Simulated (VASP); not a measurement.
# ZnSe (Stilleite): a GW gap and what it depends on, part 2 of 3

How far does the GW correction to the gap of ZnSe (Stilleite) depend on the settings? The starting structure is a measured crystal structure from the Crystallography Open Database. Cell and atoms stay as given.

VASP 6.6.1.

Results so far: G0W0 (response cutoff 100 eV, 4×4×4 mesh) 2.29 eV; G0W0 (response cutoff 160 eV, 4×4×4 mesh) 2.29 eV.

### Step 4. G0W0 (response cutoff 240 eV, 4×4×4 mesh)

Level of this step: G0W0 on LDA; plane waves and PAW (Se_GW, Zn_GW) (VASP).

It reads the orbitals and their derivatives (WAVECAR and WAVEDER) of a run with the empty bands, which follows a ground-state run; neither is shown.

Input file INCAR:

```
SYSTEM = ZnSe
PREC = Accurate
ENCUT = 350
ISMEAR = 0
SIGMA = 0.01
LREAL = .FALSE.
GGA = CA
NBANDS = 388
ALGO = EVGW0
NELMGW = 1
ENCUTGW = 240
NOMEGA = 40
PRECFOCK = Fast
NBANDSGW = 20
LWAVE = .FALSE.
LCHARG = .FALSE.
```

Input file POSCAR:

```
ZnSe
1.0
    0.0000000000      2.8338000000      2.8338000000
    2.8338000000      0.0000000000      2.8338000000
    2.8338000000      2.8338000000      0.0000000000
Se Zn
1 1
Direct
    0.7500000000      0.7500000000      0.7500000000
    0.0000000000      0.0000000000      0.0000000000
```

Input file KPOINTS:

```
Automatic mesh
0
Gamma
4 4 4
0 0 0
```

The projector-augmented-wave data sets are Se_GW and Zn_GW (LDA family, release 64).

The run is started by

```sh
$ mpirun -np 4 vasp_std
```

The log of the run:

```text
[banner, memory and clock lines left out]
running    4 mpi-ranks, on    1 nodes
[...]
|                                                                             |
|           W    W    AA    RRRRR   N    N  II  N    N   GGGG   !!!           |
|           W    W   A  A   R    R  NN   N  II  NN   N  G    G  !!!           |
|           W    W  A    A  R    R  N N  N  II  N N  N  G       !!!           |
|           W WW W  AAAAAA  RRRRR   N  N N  II  N  N N  G  GGG   !            |
|           WW  WW  A    A  R   R   N   NN  II  N   NN  G    G                |
|           W    W  A    A  R    R  N    N  II  N    N   GGGG   !!!           |
|                                                                             |
|     The default for ENCUTGWSOFT is different in this version of VASP.       |
|     please manually set ENCUTGWSOFT =240 in the INCAR file.                 |
|                                                                             |

 LDA part: xc-table for (Slater(with rela. corr.)+CA(PZ))
[...]
total number of BLAS operations       2892.63 Gflops
NQ=   4    0.2500    0.2500    0.0000,
|.........|.........|.........|.........|.........|.........|.........|.........
 performed       3421000 updates of chi_q(r,r)
 total number of BLAS operations       4012.37 Gflops
NQ=   5    0.5000    0.2500    0.0000,
|.........|.........|.........|.........|.........|.........|.........|.........
 performed       4757000 updates of chi_q(r,r)
 total number of BLAS operations       5638.95 Gflops
NQ=   6   -0.2500    0.2500    0.0000,
|.........|.........|.........|.........|.........|.........|.........|.........
 performed       5969000 updates of chi_q(r,r)
 total number of BLAS operations       7032.39 Gflops
NQ=   7    0.5000    0.5000    0.0000,
|.........|.........|.........|.........|.........|.........|.........|.........
 performed       6747000 updates of chi_q(r,r)
 total number of BLAS operations       7969.43 Gflops
NQ=   8   -0.2500    0.5000    0.2500,
|.........|.........|.........|.........|.........|.........|.........|.........
 performed       7711000 updates of chi_q(r,r)
 total number of BLAS operations       9179.16 Gflops
 resolving degeneracies of screened two electron integrals

 calculate QP shifts <psi_nk| G(iteration)W_0 |psi_nk>: iteration 1
 entering main loop
[key lines of the parts left out:]
E-fermi :   3.0766
```

Wall time 67 s (4 MPI ranks of Intel Xeon 6975P-C (Granite Rapids), shared host); peak memory 1.4 GiB; 4.4 min of CPU time.

Parts of OUTCAR (step 4):

```text
 QP shifts <psi_nk| G(iteration)W_0 |psi_nk>: iteration 1
 for sc-GW calculations column KS-energies equals QP-energies in previous step
 and V_xc(KS)=  KS-energies - (<T + V_ion + V_H > + <T+V_H+V_ion>^1  + <V_x>^1)
 k-point   1 :       0.0000    0.0000    0.0000
  band No.  KS-energies  QP-energies   sigma(KS)   V_xc(KS)     V^pw_x(r,r')   Z            occupation Imag(sigma)
    ...
      6      -3.7852      -5.1360     -22.6978     -20.6834     -31.9141       0.6706       2.0000       0.1418
      7       2.5576       1.8665     -14.6524     -13.7274     -16.5034       0.7472       2.0000      -0.1170
      8       2.5576       1.8665     -14.6524     -13.7274     -16.5034       0.7472       2.0000      -0.1170
      9       2.5576       1.8665     -14.6524     -13.7274     -16.5034       0.7472       2.0000      -0.1170
     10       3.5956       4.1298     -10.1398     -10.8330      -6.1202       0.7705       0.0000      -0.3204
     11       8.2327       8.6170      -9.6450     -10.1508      -5.0388       0.7597       0.0000      -0.2533
     12       8.2327       8.6170      -9.6450     -10.1508      -5.0388       0.7597       0.0000      -0.2533
     13       8.2327       8.6170      -9.6450     -10.1508      -5.0388       0.7597       0.0000      -0.2533
    ...

[... 1 part as in an earlier step ...]

[... 2 further parts left out ...]
[key lines of the parts left out:]
E-fermi :   3.0766
```

G0W0 (response cutoff 240 eV, 4×4×4 mesh): the quasiparticle gap on this mesh is 2.263 eV, +1.225 eV from the LDA gap on the same points, with 388 bands.

### Step 5. GW0 with iterated eigenvalues (response cutoff 160 eV, 4×4×4 mesh)

It reads the orbitals and their derivatives (WAVECAR and WAVEDER) of a run with the empty bands, which follows a ground-state run; neither is shown.

Edit INCAR of step 4 so:

```diff
@@ -7,6 +7,6 @@
 GGA = CA
-NBANDS = 388
+NBANDS = 212
 ALGO = EVGW0
-NELMGW = 1
-ENCUTGW = 240
+NELMGW = 4
+ENCUTGW = 160
 NOMEGA = 40
```

POSCAR is that of step 4.

KPOINTS is that of step 4.

The run is started by

```sh
$ mpirun -np 4 vasp_std
```

The log of the run:

```text
[banner, memory and clock lines left out]
running    4 mpi-ranks, on    1 nodes
[...]
[... a notice as in an earlier step ...]

 LDA part: xc-table for (Slater(with rela. corr.)+CA(PZ))
 , standard interpolation
 found WAVECAR, reading the header
 POSCAR, INCAR and KPOINTS ok, starting setup
[...]
reading WAVECAR
 the WAVECAR file was read successfully
 initial charge from wavefunction
 available memory per node:     62.66 GB, setting MAXMEM to     64163

 The Fermi energy was updated, please check that it is located mid-gap
 values below the HOMO (VB) or above the LUMO (CB) will cause erroneous energies
 E-fermi :   3.0766

 calculate exact exchange contribution
 the WAVEDER file was read successfully
energies w=
    0.000    0.000    0.436    0.000    0.869    0.000    1.297    0.000
    1.718    0.000    2.131    0.000    2.534    0.000    2.929    0.000
    3.315    0.000    3.693    0.000    4.064    0.000    4.430    0.000
[...]
total number of BLAS operations        426.60 Gflops
NQ=   4    0.2500    0.2500    0.0000,
|.........|.........|.........|.........|.........|.........|.........|.........
 performed       1850000 updates of chi_q(r,r)
 total number of BLAS operations        602.59 Gflops
NQ=   5    0.5000    0.2500    0.0000,
|.........|.........|.........|.........|.........|.........|.........|.........
 performed       2575000 updates of chi_q(r,r)
 total number of BLAS operations        861.06 Gflops
NQ=   6   -0.2500    0.2500    0.0000,
|.........|.........|.........|.........|.........|.........|.........|.........
 performed       3232000 updates of chi_q(r,r)
 total number of BLAS operations       1093.15 Gflops
NQ=   7    0.5000    0.5000    0.0000,
|.........|.........|.........|.........|.........|.........|.........|.........
 performed       3652000 updates of chi_q(r,r)
 total number of BLAS operations       1258.91 Gflops
NQ=   8   -0.2500    0.5000    0.2500,
|.........|.........|.........|.........|.........|.........|.........|.........
 performed       4174000 updates of chi_q(r,r)
 total number of BLAS operations       1439.64 Gflops
 resolving degeneracies of screened two electron integrals

 calculate QP shifts <psi_nk| G(iteration)W_0 |psi_nk>: iteration 4
 entering main loop
```

The job ended after 85 s (4 MPI ranks; peak memory 0.82 GiB).

Parts of OUTCAR (step 5):

```text
 QP shifts <psi_nk| G(iteration)W_0 |psi_nk>: iteration 2
 k-point   1 :       0.0000    0.0000    0.0000
  band No. old QP-enery  QP-energies   sigma(KS)   T+V_ion+V_H  V^pw_x(r,r')   Z            occupation Imag(sigma)
    ...
      6      -5.1856      -5.6170     -22.7276      16.8982     -31.9141       0.6701       2.0000       0.1653
      7       1.9579       1.8417     -14.4815      16.2851     -16.5034       0.7531       2.0000      -0.0168
      8       1.9579       1.8417     -14.4815      16.2851     -16.5034       0.7531       2.0000      -0.0168
      9       1.9579       1.8417     -14.4815      16.2851     -16.5034       0.7531       2.0000      -0.0168
     10       4.2493       4.3289     -10.0770      14.4286      -6.1202       0.7784       0.0000      -0.2291
     11       8.6848       8.7612      -9.5986      18.3835      -5.0388       0.7631       0.0000      -0.2187
     12       8.6848       8.7612      -9.5986      18.3835      -5.0388       0.7631       0.0000      -0.2187
     13       8.6848       8.7612      -9.5986      18.3835      -5.0388       0.7631       0.0000      -0.2187
    ...

 QP shifts <psi_nk| G(iteration)W_0 |psi_nk>: iteration 3
 k-point   1 :       0.0000    0.0000    0.0000
  band No. old QP-enery  QP-energies   sigma(KS)   T+V_ion+V_H  V^pw_x(r,r')   Z            occupation Imag(sigma)
    ...
      6      -5.6170      -5.7515     -22.7160      16.8982     -31.9141       0.6695       2.0000       0.1646
      7       1.8417       1.8157     -14.4778      16.2851     -16.5034       0.7539       2.0000      -0.0169
      8       1.8417       1.8157     -14.4778      16.2851     -16.5034       0.7539       2.0000      -0.0169
      9       1.8417       1.8157     -14.4778      16.2851     -16.5034       0.7539       2.0000      -0.0169
     10       4.3289       4.3374     -10.0888      14.4286      -6.1202       0.7790       0.0000      -0.2303
     11       8.7612       8.7729      -9.6069      18.3835      -5.0388       0.7630       0.0000      -0.2192
     12       8.7612       8.7729      -9.6069      18.3835      -5.0388       0.7630       0.0000      -0.2192
     13       8.7612       8.7729      -9.6069      18.3835      -5.0388       0.7630       0.0000      -0.2192
    ...

 QP shifts <psi_nk| G(iteration)W_0 |psi_nk>: iteration 4
 k-point   1 :       0.0000    0.0000    0.0000
  band No. old QP-enery  QP-energies   sigma(KS)   T+V_ion+V_H  V^pw_x(r,r')   Z            occupation Imag(sigma)
    ...
      6      -5.7515      -5.7930     -22.7116      16.8982     -31.9141       0.6696       2.0000       0.1645
      7       1.8157       1.8091     -14.4781      16.2851     -16.5034       0.7540       2.0000      -0.0170
      8       1.8157       1.8091     -14.4781      16.2851     -16.5034       0.7540       2.0000      -0.0170
      9       1.8157       1.8091     -14.4781      16.2851     -16.5034       0.7540       2.0000      -0.0170
     10       4.3374       4.3377     -10.0909      14.4286      -6.1202       0.7787       0.0000      -0.2306
     11       8.7729       8.7744      -9.6087      18.3835      -5.0388       0.7631       0.0000      -0.2194
     12       8.7729       8.7744      -9.6087      18.3835      -5.0388       0.7631       0.0000      -0.2194
     13       8.7729       8.7744      -9.6087      18.3835      -5.0388       0.7631       0.0000      -0.2194
    ...

[... 3 parts as in an earlier step ...]

[... 1 further part left out ...]
[key lines of the parts left out:]
E-fermi :   3.0766
```

GW0 with iterated eigenvalues (response cutoff 160 eV, 4×4×4 mesh): the quasiparticle gap on this mesh is 2.529 eV, +1.491 eV from the LDA gap on the same points, with 212 bands.

### Step 6. G0W0 (response cutoff 100 eV, 5×5×5 mesh)

It reads the orbitals and their derivatives (WAVECAR and WAVEDER) of a run with the empty bands, which follows a ground-state run; neither is shown.

Edit INCAR of step 5 so:

```diff
@@ -7,6 +7,6 @@
 GGA = CA
-NBANDS = 212
+NBANDS = 104
 ALGO = EVGW0
-NELMGW = 4
-ENCUTGW = 160
+NELMGW = 1
+ENCUTGW = 100
 NOMEGA = 40
```

POSCAR is that of step 5.

Input file KPOINTS:

```
Automatic mesh
0
Gamma
5 5 5
0 0 0
```

The run is started by

```sh
$ mpirun -np 4 vasp_std
```

The log of the run:

```text
[banner, memory and clock lines left out]
running    4 mpi-ranks, on    1 nodes
[...]
[... a notice as in an earlier step ...]

 LDA part: xc-table for (Slater(with rela. corr.)+CA(PZ))
 , standard interpolation
 found WAVECAR, reading the header
 POSCAR, INCAR and KPOINTS ok, starting setup
[...]
reading WAVECAR
 the WAVECAR file was read successfully
 initial charge from wavefunction
 available memory per node:     61.21 GB, setting MAXMEM to     62677

 The Fermi energy was updated, please check that it is located mid-gap
 values below the HOMO (VB) or above the LUMO (CB) will cause erroneous energies
 E-fermi :   3.0611

 calculate exact exchange contribution
 the WAVEDER file was read successfully
energies w=
    0.000    0.000    0.466    0.000    0.930    0.000    1.388    0.000
    1.838    0.000    2.280    0.000    2.712    0.000    3.134    0.000
    3.547    0.000    3.952    0.000    4.349    0.000    4.741    0.000
[...]
total number of BLAS operations        195.50 Gflops
NQ=   6   -0.4000    0.2000    0.0000,
|.........|.........|.........|.........|.........|.........|.........|.........
 performed       2823000 updates of chi_q(r,r)
 total number of BLAS operations        247.24 Gflops
NQ=   7   -0.2000    0.2000    0.0000,
|.........|.........|.........|.........|.........|.........|.........|.........
 performed       3390000 updates of chi_q(r,r)
 total number of BLAS operations        293.54 Gflops
NQ=   8    0.4000    0.4000    0.0000,
|.........|.........|.........|.........|.........|.........|.........|.........
 performed       3824000 updates of chi_q(r,r)
 total number of BLAS operations        331.11 Gflops
NQ=   9   -0.4000    0.4000    0.0000,
|.........|.........|.........|.........|.........|.........|.........|.........
 performed       4391000 updates of chi_q(r,r)
 total number of BLAS operations        378.33 Gflops
NQ=  10   -0.4000    0.4000    0.2000,
|.........|.........|.........|.........|.........|.........|.........|.........
 performed       5091000 updates of chi_q(r,r)
 total number of BLAS operations        440.11 Gflops
 resolving degeneracies of screened two electron integrals

 calculate QP shifts <psi_nk| G(iteration)W_0 |psi_nk>: iteration 1
 entering main loop
```

Wall time 25 s (4 MPI ranks); peak memory 0.73 GiB.

From OUTCAR (step 6):

```text
 QP shifts <psi_nk| G(iteration)W_0 |psi_nk>: iteration 1
 for sc-GW calculations column KS-energies equals QP-energies in previous step
 and V_xc(KS)=  KS-energies - (<T + V_ion + V_H > + <T+V_H+V_ion>^1  + <V_x>^1)
 k-point   1 :       0.0000    0.0000    0.0000
  band No.  KS-energies  QP-energies   sigma(KS)   V_xc(KS)     V^pw_x(r,r')   Z            occupation Imag(sigma)
    ...
      6      -3.7825      -5.4525     -23.1544     -20.6842     -31.9123       0.6761       2.0000       0.2524
      7       2.5356       2.0829     -14.3303     -13.7313     -16.3847       0.7557       2.0000       0.1321
      8       2.5356       2.0829     -14.3303     -13.7313     -16.3847       0.7557       2.0000       0.1321
      9       2.5356       2.0829     -14.3303     -13.7313     -16.3847       0.7557       2.0000       0.1321
     10       3.5865       4.4138      -9.7756     -10.8342      -6.3191       0.7814       0.0000      -0.0610
     11       8.2285       8.8258      -9.3765     -10.1544      -5.0814       0.7678       0.0000      -0.1110
     12       8.2285       8.8258      -9.3765     -10.1544      -5.0814       0.7678       0.0000      -0.1110
     13       8.2285       8.8258      -9.3765     -10.1544      -5.0814       0.7678       0.0000      -0.1110
    ...

[... 1 part as in an earlier step ...]

[... 2 further parts left out ...]
[key lines of the parts left out:]
E-fermi :   3.0611
```

G0W0 (response cutoff 100 eV, 5×5×5 mesh): the quasiparticle gap on this mesh is 2.331 eV, +1.280 eV from the LDA gap on the same points, with 104 bands.

### Going back to the frequency grid

The main run discussed here is from an earlier part, so its input isn't shown above.

The frequency grid of the run of G0W0 on LDA for ZnSe with 212 bands and a gap of 2.291 eV drew no warning, which doesn't mean that it is fine enough. The input set NOMEGA = 40 and nothing else about the grid, which reaches 183 eV with a spacing of 0.63 eV near 10 eV. Unless CSHIFT is set, fewer frequencies also mean a wider broadening of the response, and a wide broadening shifts the quasiparticle levels.

The cure is more frequencies, with the end of the grid's dense part (OMEGAMAX) set by hand. CSHIFT is fixed as well, or the broadening would change with every grid. After a fresh ground state and empty bands, the GW step runs with these changes:

```diff
-NOMEGA = 40
+NOMEGA = 384
+MAXMEM = 1400
+OMEGAMAX = 30
+CSHIFT = 0.2
```

MAXMEM only caps each rank's memory. Started by `mpirun -np 4 vasp_std`, it gives these band edges in OUTCAR:

```text
 k-point   1 :       0.0000    0.0000    0.0000
  band No.  KS-energies  QP-energies   sigma(KS)   V_xc(KS)     V^pw_x(r,r')   Z            occupation Imag(sigma)
    ...
      9       2.5576       2.0014     -14.4782     -13.7274     -16.5034       0.7409       2.0000       0.0201
     10       3.5956       4.2303      -9.9981     -10.8330      -6.1202       0.7603       0.0000      -0.0667
```

One finer run alone wouldn't show convergence, so it is part of a series:

| run | NOMEGA | OMEGAMAX (eV) | CSHIFT (eV) | spacing near 10 eV (eV) | gap (eV) | wall time |
| --- | --- | --- | --- | --- | --- | --- |
| first run | 40 | default | default | 0.63 | 2.291 | 23 s |
| the same again | 40 | default | default | 0.63 | 2.291 | 56 s |
| test | 192 | 30 | 0.4 | 0.29 | 2.275 | 73 s |
| test | 192 | 30 | 0.2 | 0.29 | 2.227 | 70 s |
| rerun | 384 | 30 | 0.2 | 0.15 | 2.229 | 90 s |
| test | 384 | 30 | 0.1 | 0.15 | 2.215 | 94 s |

Doubling the grid from 192 to 384 points moves the gap by 2 meV. Halving the broadening from 0.4 to 0.2 eV moves it by 48 meV, and halving it again by 14 meV. The rerun is thus converged in the frequency integration to about 0.04 eV. The first run was on 4 MPI ranks of Intel Xeon 6975P-C (Granite Rapids), shared host. The new runs used another build of VASP 6.6.1, on 4 MPI ranks of AMD EPYC (Zen 3) in a virtual machine, shared host.

Each of these GW runs was repeated in this way:

| run | first gap (eV) | rerun (eV) | change (eV) | NOMEGA | last doubling (eV) | wall time, on various hosts |
| --- | --- | --- | --- | --- | --- | --- |
| G0W0 on LDA, 104 bands, ENCUTGW 100 eV, 4×4×4 mesh | 2.286 | 2.231 | -0.055 | 40 → 384 | +0.004 | 11 s (4 ranks) → 36 s (4 ranks) |
| G0W0 on LDA, 212 bands, ENCUTGW 160 eV, 4×4×4 mesh | 2.291 | 2.229 | -0.062 | 40 → 384 | +0.002 | 23 s (4 ranks) → 90 s (4 ranks) |
| evGW0 on LDA, 212 bands, ENCUTGW 160 eV, 4×4×4 mesh (step 5) | 2.529 | 2.478 | -0.051 | 40 → 384 | +0.001 | 85 s (4 ranks) → 3.9 min (8 ranks) |
| G0W0 on LDA, 388 bands, ENCUTGW 240 eV, 4×4×4 mesh (step 4) | 2.263 | 2.208 | -0.056 | 40 → 384 | 0.000 | 67 s (4 ranks) → 5 min (4 ranks) |
| G0W0 on LDA, 104 bands, ENCUTGW 100 eV, 5×5×5 mesh (step 6) | 2.331 | 2.289 | -0.042 | 40 → 384 | +0.002 | 25 s (4 ranks) → 81 s (4 ranks) |

The coarse grids put every gap too high, by 0.04 to 0.06 eV. The reruns' values replace them. Differences between these gaps change by up to 0.020 eV. Anything else that rests on VASP's first quasiparticle levels still carries the first grid's error. Convergence in the bands, the response cutoff and the k mesh is a separate matter, which this test doesn't settle.

[end of part 2 of 3]

[Lines on the potential files, build, host, timing and source positions are cut from VASP's logs without a mark.]

[Logs are printed without paths, hosts, clocks, repeated set-up lines and the standing remarks that a program may print on its own settings, such as how far it seeks lower states.]

[Hosts, paths, dates, database ids (printed as entryN), source tags and the programs' standing remarks are cut or masked in the printed files.]
